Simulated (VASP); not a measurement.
# PbO: G0W0 on PBE, by volume over the given one and cell

PbO, P4/nmm (no. 129), 4 atoms in the cell. PBE, GW; PAW potentials Pb_d_GW, O_GW (PBE set).

| Volume over the given one | Cell | Quasiparticle gap on the mesh (eV) | Gap of the starting point on the mesh (eV) | Quasiparticle gap at the zone centre (eV) | Starting gap at the zone centre (eV) | Gap correction (eV) | Time (s) |
|---|---|---|---|---|---|---|---|
| 0.94 | scale = 0.94 | 2.13 | 1.02 | 3.84 | 2.55 | 1.11 | 135 |
| 0.97 | scale = 0.97 | ? | ? | ? | ? | ? | 135 |
| 1 | as given | 2.26 | 1.14 | 3.69 | 2.43 | 1.12 | 162 |
| 1.03 | scale = 1.03 | 2.31 | 1.19 | 3.62 | 2.37 | 1.13 | 224 |

What would be expected in the open row?

Answer: Quasiparticle gap on the mesh (eV): 2.20, Gap of the starting point on the mesh (eV): 1.09, Quasiparticle gap at the zone centre (eV): 3.76, Starting gap at the zone centre (eV): 2.49, Gap correction (eV): 1.12.

Limits: spin-orbit coupling is left out, which can change the gap by several tenths of an eV or more with Pb; the k mesh is coarse, so the gap isn't converged; the dielectric constant isn't converged on this mesh.

## Input of the first row

INCAR.step1:
```
PREC = Accurate
ENCUT = 500
ISMEAR = 0
SIGMA = 0.05
LASPH = True
LREAL = False
GGA = PE
ALGO = Normal
EDIFF = 1E-8
NELM = 150
LWAVE = True
LCHARG = False
```

INCAR.step2, as INCAR.step1 but for:
```
- ALGO = Normal
- NELM = 150
+ ALGO = Exact
+ NELM = 1
+ ISTART = 1
+ NBANDS = 272
+ LOPTICS = True
```

INCAR.step3:
```
PREC = Accurate
ENCUT = 500
ISMEAR = 0
SIGMA = 0.05
LASPH = True
LREAL = False
GGA = PE
ALGO = EVGW0
NBANDS = 272
NBANDSGW = 26
ENCUTGW = 130
NOMEGA = 48
PRECFOCK = Fast
ISTART = 1
LWAVE = False
LCHARG = False
NELMGW = 1
```

KPOINTS:
```
k-points
0
Gamma
  2 2 2
```

POSCAR:
```
PbO
1.0
    3.9085485738      0.0000000000      0.0000000000
    0.0000000000      3.9085485738      0.0000000000
    0.0000000000      0.0000000000      4.9077264047
Pb O
2 2
Direct
    0.5000000000      0.0000000000      0.7600000000
    0.0000000000      0.5000000000      0.2400000000
    0.5000000000      0.5000000000      0.0000000000
    0.0000000000      0.0000000000      0.0000000000
```

Commands (each step's output is kept before the next begins):
```
cat potpaw_PBE.64/Pb_d_GW/POTCAR potpaw_PBE.64/O_GW/POTCAR > POTCAR
cp INCAR.step1 INCAR
mpirun -np 4 vasp_std > vasp.out
cp INCAR.step2 INCAR
mpirun -np 4 vasp_std > vasp.out
cp INCAR.step3 INCAR
mpirun -np 4 vasp_std > vasp.out
```

VASP 6.6.1 took 135 s on 4 cores (Intel Xeon Platinum 8259CL @ 2.50GHz (Skylake/Cascade Lake)), a shared host.

Refining the calculation:

There is a warning in the output of the VASP runs behind these results:

```
Automatic setting of frequency mesh for GW failed. Frequency mesh
properly not suitable for determining QP energies. Consider
increasing number of kpoints.
```

The frequency grid is too coarse. The warning speaks of k-points, but it appears when OMEGAMAX/NOMEGA is more than about half the Kohn–Sham gap, and a denser frequency grid ends it on the same k mesh.

The runs in the next table were repeated with the change shown and all else as before, and then once more to test whether that is enough. The warning no longer appears.

| run | change | quantity | first run | second run | third run |
| --- | --- | --- | --- | --- | --- |
| PbO, PBE, 2×2×2 mesh, input cell of 20.54 Å³ per atom | NOMEGA 48 → 96, OMEGAMAX default → 30, then NOMEGA 192 | quasiparticle gap (eV) | 2.31 | 1.46 | 1.44 |
| PbO, PBE, 2×2×2 mesh, input cell of 19.94 Å³ per atom | NOMEGA 48 → 96, OMEGAMAX default → 30, then NOMEGA 192 | quasiparticle gap (eV) | 2.26 | 1.45 | 1.42 |
| PbO, PBE, 2×2×2 mesh, input cell of 19.34 Å³ per atom | NOMEGA 48 → 96, OMEGAMAX default → 30, then NOMEGA 192 | quasiparticle gap (eV) | 2.20 | 1.41 | 1.39 |
| PbO, PBE, 2×2×2 mesh, input cell of 18.74 Å³ per atom | NOMEGA 48 → 96, OMEGAMAX default → 30, then NOMEGA 192 | quasiparticle gap (eV) | 2.13 | 1.37 | 1.35 |

The first change moves the values by up to 0.85 eV, and the next by up to 0.03 eV, which is a guide to the uncertainty that this setting still leaves. The k mesh, the bands and the response cutoff are unchanged, so this says nothing about their convergence.

All runs used VASP 6.6.1, the later ones in a build with local bug fixes that don't change this comparison. The second runs took 162 s to 7.2 min each on one core of an Intel Xeon, on a shared host.
